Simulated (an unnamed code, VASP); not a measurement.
# Cross-check of Ge between VASP and the unnamed code, part 2 of 2

One calculation is typed for both programs; each brings its own data sets. How far apart do they land? The cell is taken from a series of runs on this material, whose earlier steps may have relaxed, scaled, displaced or heated it; both programs get it as it stands.

VASP 6.6.1 and the unnamed code.

So far: The structure; VASP: zone-centre phonons, PBE, pair 1; the unnamed code: zone-centre phonons, PBE, pair 1.

## Step 4: Differences

Known differences besides the potentials themselves: the unnamed code cuts the interaction across the vacuum, VASP repeats the sheet with a dipole correction (LDIPOL); the cutoff is 420 eV in the unnamed code and 500 eV in VASP. Total energies have different zeros and are not compared.

The two programs side by side:

```
                  quantity  unnamed  VASP  difference
     optical mode 1 (cm⁻¹)   169.0  169.4     -0.23 %
optical mode 2 to 3 (cm⁻¹)   282.8  282.2     +0.19 %
```

Modes are paired by rising frequency, not by their patterns, so a pair may set unlike modes beside each other; they are those without the splitting of longitudinal modes. Where the cell holds vacuum, a pressure given here is an average over it and none of the material.

## Step 5: VASP: zone-centre phonons, PBE, pair 2

Second derivatives magnify differences that forces hide, and they need a tight electronic threshold.

INCAR reads:

```
SYSTEM = Ge
PREC = Accurate
ENCUT = 500
EDIFF = 1E-08
NELM = 120
ISMEAR = 1
SIGMA = 0.2
LREAL = .FALSE.
ALGO = Normal
GGA = PE
NBANDS = 20
LORBIT = 11
LWAVE = .FALSE.
LCHARG = .FALSE.
ISIF = 2
LDIPOL = .TRUE.
IDIPOL = 3
DIPOL = 0.5 0.5 0.397
LVHAR = .TRUE.
IBRION = 8
LASPH = .TRUE.
GGA_COMPAT = .FALSE.
NELMDL = -8
KPAR = 2
```

POSCAR reads:

```
Ge
1.0
    4.0839411242      0.0000000000      0.0000000000
   -2.0419705621      3.5017789714      0.0000000000
    0.0000000000      0.0000000000     25.1600000000
Ge
2
Direct
    0.3328804116      0.6657608232      0.4108265028
    0.6671195884      0.3342391768      0.3840860568
```

KPOINTS reads:

```
Automatic mesh
0
Gamma
12 12 1
0 0 0
```

PAW data sets: Ge_d (PBE family, release 64).

Run with:

```sh
$ mpirun -np 2 vasp_std
```

Numbers of over 12 decimals in the logs are rounded to 6 here.

The log of the run:

```text
[... set-up lines as in an earlier step ...]
 entering main loop
       N       E                     dE             d eps       ncg     rms          rms(c)
DAV:   1     0.151740380598E+03    0.15174E+03   -0.13843E+04  2064   0.137E+03
DAV:   2     0.739444928881E+01   -0.14435E+03   -0.14074E+03  2384   0.263E+02
DAV:   3    -0.755348525854E+01   -0.14948E+02   -0.14911E+02  2216   0.109E+02
DAV:   4    -0.819504471126E+01   -0.64156E+00   -0.64113E+00  2212   0.263E+01
[...]
DAV:  25    -0.807604492669E+01   -0.64001E-07   -0.23218E-12  1520   0.260E-04    0.150E-05
DAV:  26    -0.807604495938E+01   -0.32697E-07    0.32524E-10  1632   0.130E-04    0.389E-06
DAV:  27    -0.807604496377E+01   -0.43847E-08    0.70333E-10  1596   0.728E-05
   1 F= -.80760450E+01 E0= -.80756406E+01  d E =-.121301E-02
 Linear response reoptimize wavefunctions to high precision
DAV:   1    -0.807604496522E+01   -0.14497E-08    0.73886E-10  1584   0.513E-05
DAV:   2    -0.807604496521E+01    0.54570E-11    0.74315E-10  1324   0.344E-05
 Linear response DOF=           3
 Linear response progress:
[...]
RMM:  12    -0.194543575438E+00   -0.11944E-06   -0.12511E-08  3466   0.175E-04    0.532E-06
RMM:  13    -0.194543555687E+00    0.19751E-07   -0.10146E-08  3201   0.117E-04    0.483E-06
RMM:  14    -0.194543559871E+00   -0.41842E-08   -0.53424E-09  3729   0.726E-05    0.591E-06
 first order change of Fermi-energy   0.16943E-02
 force on displaced ion       1 direction 2 :   0.000 -10.337   0.041
 Linear response progress:
  Degree of freedom:   3/  3
       N       E                     dE             d eps       ncg     rms          rms(c)
RMM:   1    -0.204571466386E+00   -0.20457E+00    0.86516E+00  1735   0.517E+01
RMM:   2    -0.200922546539E+00    0.36489E-02   -0.53509E-02  2815   0.465E+00    0.241E-01
RMM:   3    -0.197030130149E+00    0.38924E-02   -0.18568E-02  2918   0.143E+00    0.611E-02
RMM:   4    -0.197454209840E+00   -0.42408E-03   -0.30758E-03  3020   0.546E-01    0.455E-02
[...]
RMM:  21    -0.198033194924E+00   -0.24409E-07   -0.89157E-09  3435   0.388E-05    0.852E-07
RMM:  22    -0.198033224060E+00   -0.29137E-07   -0.58723E-09  3353   0.404E-05    0.801E-07
RMM:  23    -0.198033229492E+00   -0.54314E-08    0.94834E-10  3334   0.348E-05    0.208E-07
 first order change of Fermi-energy  -0.17146E+00
 force on displaced ion       1 direction 3 :  -0.000   0.036  -3.835
 Linear response finished
```

OUTCAR, selected parts (step 5):

```text
  Total       -0.4626366     -0.1798823     -0.0290163      0.0000000      0.0004063      0.0000000
  in kB       -2.0600214     -0.8009773     -0.1292033      0.0000000      0.0018091      0.0000000
  external PRESSURE =      -0.9967340 kB  Pullay stress =       0.0000000 kB

 POSITION                                       TOTAL-FORCE (eV/Angst)
 -----------------------------------------------------------------------------------
      0.00000      2.33135     10.33639         0.000000      0.000386      0.001142
      2.04197      1.17043      9.66361        -0.000000     -0.000386     -0.001142
 -----------------------------------------------------------------------------------
    total drift:                                0.000000      0.000003     -0.000217

[... 2 further parts left out ...]
```

The gap is read on the k-mesh alone, so it is an upper bound where the band edges lie off the mesh. The gap is under twice the smearing width, so the edge states are partly filled and the run can't tell a small gap from a semimetal. Methfessel-Paxton smearing is not meant for a cell with a gap.

## Step 6: unnamed code: zone-centre phonons, PBE, pair 2

The same cell, functional, mesh and smearing now go to the unnamed code, which takes its cutoff from its data sets.

The cell is taken from a series of runs on this material, whose earlier steps may have relaxed, scaled, displaced or heated it; both programs get it as it stands.

input.yaml reads:

```yaml
crystal:
  lattice:
    - [4.0839411242, 0.0, 0.0]
    - [-2.0419705621, 3.5017789714, 0.0]
    - [0.0, 0.0, 25.16]
  atoms:
    - { symbol: Ge, position: [0.3328804116, 0.6657608232, 0.4108265028] }
    - { symbol: Ge, position: [0.6671195884, 0.3342391768, 0.3840860568] }
  periodic: [true, true, false]
kpoints:
  mp_grid: { grid: [12, 12, 1] }
hamiltonian:
  xc: pbe
  pseudopotentials: { kind: paw, paw: { folder: soft_1 } }
scf:
  occupations: { method: methfessel_paxton, width: 0.2 }
output:
  eigenvalues: true
phonons:
  method: dfpt
```

Run with:

```sh
$ dft run input.yaml --threads 4 --pin off --max-ram 16384MiB --backend cpu --events-out ev --progress --plain --runs-dir out
```

The log of the run:

```text
[...]
Crystal: 2 atoms, lattice volume = 359.815 Å³
Basis set: ecut = 420 eV, 7041 PW (Γ), exchange–correlation on 60×60×360 points (8 copies of the dense FFT grid, shifted against one another)
Bands: 18, of which v1, the nominal top of the filled ones, is band 14 counted from 1 (13 counted from 0)
Symmetry: 4 space group operations
[...]
k-point 2: bands = [... 10 lower, -15.3841, -8.4754, -6.5224, -5.5455, -2.6580, -2.0399, -0.4914, 0.1021]
  k-point 42: bands = [... 10 lower, -13.8229, -11.4716, -7.6646, -5.4895, -3.4493, 0.0237, 0.4832, 0.5974]
[...]
ASR residual: 5.749e-5 → 0.000e0 eV/Å²; symmetrization residual: 1.239e-6 eV/Å²
[...]
ASR residual per site (eV/Å²): 5.75e-5 5.25e-5
  Γ frequencies (cm⁻¹): 0.00 0.00 0.00 168.78 277.34 279.18
[...]
[key lines of the parts left out:]
SCF converged after 9 iterations
Free energy (F): -8589.022241 eV
Fermi energy:    -4.468502 eV
```

Wall time 37 s (4 threads of Arm Neoverse V2, shared host); peak memory 1.4 GiB.

## Step 7: Side by side

Compared:

```
             quantity  unnamed  VASP  difference
optical mode 1 (cm⁻¹)   168.8  169.5     -0.42 %
optical mode 2 (cm⁻¹)   277.3  278.3     -0.33 %
optical mode 3 (cm⁻¹)   279.2  278.8     +0.13 %
```

Modes are paired by rising frequency, not by their patterns, so a pair may set unlike modes beside each other; they are those without the splitting of longitudinal modes. Where the cell holds vacuum, a pressure given here is an average over it and none of the material.

## Step 8: VASP: zone-centre phonons, PBE, pair 3

Second derivatives magnify differences that forces hide, and they need a tight electronic threshold.

INCAR is that of step 5.

POSCAR reads:

```
Ge
1.0
    4.0435060635      0.0000000000      0.0000000000
   -2.0217530318      3.5367967611      0.0000000000
    0.0000000000      0.0000000000     25.1600000000
Ge
2
Direct
    0.3337741518      0.6675483037      0.4108265192
    0.6662258482      0.3324516963      0.3840860404
```

KPOINTS is that of step 5.

Run with:

```sh
$ mpirun -np 2 vasp_std
```

The log of the run:

```text
[... set-up lines as in an earlier step ...]
 entering main loop
       N       E                     dE             d eps       ncg     rms          rms(c)
DAV:   1     0.154660659774E+03    0.15466E+03   -0.13841E+04  2064   0.139E+03
DAV:   2     0.768835098516E+01   -0.14697E+03   -0.14375E+03  2432   0.267E+02
DAV:   3    -0.749001204472E+01   -0.15178E+02   -0.15142E+02  2144   0.110E+02
DAV:   4    -0.819542638869E+01   -0.70541E+00   -0.70484E+00  2292   0.271E+01
[...]
DAV:  25    -0.807603569507E+01   -0.63733E-07    0.30728E-11  1524   0.248E-04    0.150E-05
DAV:  26    -0.807603572801E+01   -0.32943E-07    0.32369E-10  1632   0.130E-04    0.380E-06
DAV:  27    -0.807603573221E+01   -0.41919E-08    0.68453E-10  1560   0.725E-05
   1 F= -.80760357E+01 E0= -.80756315E+01  d E =-.121276E-02
 Linear response reoptimize wavefunctions to high precision
DAV:   1    -0.807603573399E+01   -0.17835E-08    0.72251E-10  1612   0.509E-05
DAV:   2    -0.807603573399E+01    0.00000E+00    0.73431E-10  1308   0.343E-05
 Linear response DOF=           3
 Linear response progress:
[...]
RMM:  16    -0.194672772233E+00   -0.79836E-07   -0.10683E-08  3310   0.868E-05    0.702E-06
RMM:  17    -0.194672744714E+00    0.27519E-07   -0.47805E-08  3585   0.745E-05    0.316E-06
RMM:  18    -0.194672735198E+00    0.95160E-08   -0.45094E-09  3396   0.706E-05    0.179E-06
 first order change of Fermi-energy  -0.16559E-02
 force on displaced ion       1 direction 2 :   0.000 -10.189  -0.028
 Linear response progress:
  Degree of freedom:   3/  3
       N       E                     dE             d eps       ncg     rms          rms(c)
RMM:   1    -0.204570876723E+00   -0.20457E+00    0.86516E+00  1735   0.517E+01
RMM:   2    -0.200928781673E+00    0.36421E-02   -0.53564E-02  2817   0.465E+00    0.241E-01
RMM:   3    -0.197032931572E+00    0.38959E-02   -0.18499E-02  2920   0.143E+00    0.612E-02
RMM:   4    -0.197453899263E+00   -0.42097E-03   -0.30833E-03  3022   0.547E-01    0.453E-02
[...]
RMM:  21    -0.198033469656E+00   -0.26443E-07   -0.45951E-08  3478   0.896E-05    0.915E-07
RMM:  22    -0.198033496849E+00   -0.27193E-07   -0.19657E-08  3390   0.915E-05    0.837E-07
RMM:  23    -0.198033506699E+00   -0.98501E-08   -0.27434E-08  3386   0.875E-05    0.203E-07
 first order change of Fermi-energy  -0.17149E+00
 force on displaced ion       1 direction 3 :   0.000  -0.034  -3.837
 Linear response finished
```

Parts of OUTCAR (step 8):

```text
  Total       -0.1771363     -0.4653857     -0.0291245      0.0000000     -0.0003786      0.0000000
  in kB       -0.7887498     -2.0722628     -0.1296851      0.0000000     -0.0016858      0.0000000
  external PRESSURE =      -0.9968992 kB  Pullay stress =       0.0000000 kB

 POSITION                                       TOTAL-FORCE (eV/Angst)
 -----------------------------------------------------------------------------------
     -0.00000      2.36098     10.33640         0.000000     -0.000264      0.001146
      2.02175      1.17581      9.66360        -0.000000      0.000264     -0.001146
 -----------------------------------------------------------------------------------
    total drift:                               -0.000001     -0.000011     -0.000218

[... 1 part as in an earlier step ...]

[... 1 further part left out ...]
```

## Step 9: unnamed code: zone-centre phonons, PBE, pair 3

The same cell, functional, mesh and smearing now go to the unnamed code, which takes its cutoff from its data sets.

The cell is taken from a series of runs on this material, whose earlier steps may have relaxed, scaled, displaced or heated it; both programs get it as it stands.

input.yaml, the sections that differ from step 6:

```yaml
crystal:
  lattice:
    - [4.0435060635, 0.0, 0.0]
    - [-2.0217530318, 3.5367967611, 0.0]
    - [0.0, 0.0, 25.16]
  atoms:
    - { symbol: Ge, position: [0.3337741518, 0.6675483037, 0.4108265192] }
    - { symbol: Ge, position: [0.6662258482, 0.3324516963, 0.3840860404] }
  periodic: [true, true, false]
# kpoints, hamiltonian, scf, output, phonons: as in step 6
```

Run with:

```sh
$ dft run input.yaml --threads 4 --pin off --max-ram 16384MiB --backend cpu --events-out ev --progress --plain --runs-dir out
```

The log of the run:

```text
[...]
Crystal: 2 atoms, lattice volume = 359.815 Å³
Basis set: ecut = 420 eV, 7045 PW (Γ), exchange–correlation on 60×60×360 points (8 copies of the dense FFT grid, shifted against one another)
Bands: 18, of which v1, the nominal top of the filled ones, is band 14 counted from 1 (13 counted from 0)
Symmetry: 4 space group operations
[...]
k-point 2: bands = [... 10 lower, -15.3906, -8.5087, -6.5548, -5.4515, -2.5588, -2.0546, -0.5633, 0.0943]
  k-point 42: bands = [... 10 lower, -13.7863, -11.4900, -7.6819, -5.4689, -3.4544, -0.1040, 0.4181, 0.5507]
[...]
ASR residual: 1.953e-5 → 0.000e0 eV/Å²; symmetrization residual: 2.820e-6 eV/Å²
[...]
ASR residual per site (eV/Å²): 1.89e-5 1.95e-5
  Γ frequencies (cm⁻¹): 0.00 0.00 0.00 168.78 277.41 279.11
[...]
[key lines of the parts left out:]
SCF converged after 9 iterations
Free energy (F): -8589.022230 eV
Fermi energy:    -4.468502 eV
```

Wall time 53 s (4 threads of Arm Neoverse V2, shared host); peak memory 1.4 GiB.

## Step 10: Differences

Compared:

```
             quantity  unnamed  VASP  difference
optical mode 1 (cm⁻¹)   168.8  169.5     -0.43 %
optical mode 2 (cm⁻¹)   277.4  276.3     +0.42 %
optical mode 3 (cm⁻¹)   279.1  280.8     -0.62 %
```

Modes are paired by rising frequency, not by their patterns, so a pair may set unlike modes beside each other; they are those without the splitting of longitudinal modes. Where the cell holds vacuum, a pressure given here is an average over it and none of the material.

## Step 11: What came out

```json
{"r.m.s. difference of the optical zone-centre modes, each program's sorted by frequency (zone-centre phonons, PBE, pair 1)": "0.48 cm⁻¹", "r.m.s. difference of the optical zone-centre modes, each program's sorted by frequency (zone-centre phonons, PBE, pair 2)": "0.70 cm⁻¹", "r.m.s. difference of the optical zone-centre modes, each program's sorted by frequency (zone-centre phonons, PBE, pair 3)": "1.3 cm⁻¹", "difference in optical mode 3 (zone-centre phonons, PBE, pair 3)": "-0.6 %"}
```

The r.m.s. difference of the optical zone-centre modes, each program's sorted by frequency is 0.48 cm⁻¹ (zone-centre phonons, PBE, pair 1). Among the rows given in per cent, the largest difference of the zone-centre phonons, PBE, pair 3 pair is in optical mode 3, -0.6 %. Such differences can come from data sets, numerical settings and the points named under the comparisons, not from the functional's error against experiment.

## A check: the dipole correction in a response run

The input of VASP's phonon run in step 8 combines linear response (IBRION = 8) with the dipole correction (LDIPOL). VASP doesn't warn of that, but in this version the combination can spoil the modes that move atoms along the normal.

The rerun leaves the dipole correction out. Changes to INCAR:

```diff
-LDIPOL = .TRUE.
-IDIPOL = 3
-DIPOL = 0.5 0.5 0.397
-LVHAR = .TRUE.
-KPAR = 2
+KPAR = 8
```

KPAR shares the k points among the ranks. Before and after:

| run | LDIPOL |
| --- | --- |
| first run | on |
| rerun | off |
| finite displacements | on |

The modes in cm⁻¹, with imaginary ones negative and each column sorted, so that a row need not be the same vibration throughout:

| no. | first run | rerun | finite displacements | unnamed code, unchanged |
| --- | --- | --- | --- | --- |
| 1 | 0.0 | 0.0 | 0.0 | 0.0 |
| 2 | 0.0 | 0.0 | 0.0 | 0.0 |
| 3 | 0.0 | 0.0 | 0.0 | 0.0 |
| 4 | 169.5 | 168.6 | 168.4 | 168.8 |
| 5 | 276.3 | 276.3 | 276.5 | 277.4 |
| 6 | 280.8 | 280.8 | 278.5 | 279.1 |

Finite displacements (IBRION = 6) are an independent check, and do work with the dipole correction. Row by row, the rerun and that check differ by at most 2.4 cm⁻¹. Differences are taken before rounding. The first run was on 2 MPI ranks of Intel Xeon Platinum 8259CL at 2.50GHz (Skylake/Cascade Lake), shared host. The new runs used another build of VASP 6.6.1, on 8 MPI ranks of AMD EPYC (Zen 4) in a virtual machine, shared host.

Other runs of this study shared this setting, and were rerun too (modes are numbered from the lowest):

| run | quantity | first | rerun |
| --- | --- | --- | --- |
| PBE phonon run, first cell vector 4.044 Å | mode 4 (cm⁻¹) | 169.4 | 168.5 |
|  | mode 5 (cm⁻¹) | 282.2 | 282.2 |
| PBE phonon run, first cell vector 4.084 Å (step 5) | mode 4 (cm⁻¹) | 169.5 | 168.6 |
|  | mode 5 (cm⁻¹) | 278.3 | 278.2 |

Row by row, the first run and the rerun differ by at most 1.0 cm⁻¹. Row by row, the rerun and the unnamed code differ by at most 1.8 cm⁻¹. The other numbers above are still those of the first settings.

[Lines on the potential files, build, host, timing and source positions are cut from VASP's logs without a mark.]

[Logs are printed without paths, hosts, clocks, repeated set-up lines and the standing remarks that a program may print on its own settings, such as how far it seeks lower states.]

[Hosts, paths, dates, database ids (printed as entryN), source tags and the programs' standing remarks are cut or masked in the printed files.]

[VASP runs that did not converge can be left out without a line of their own.]
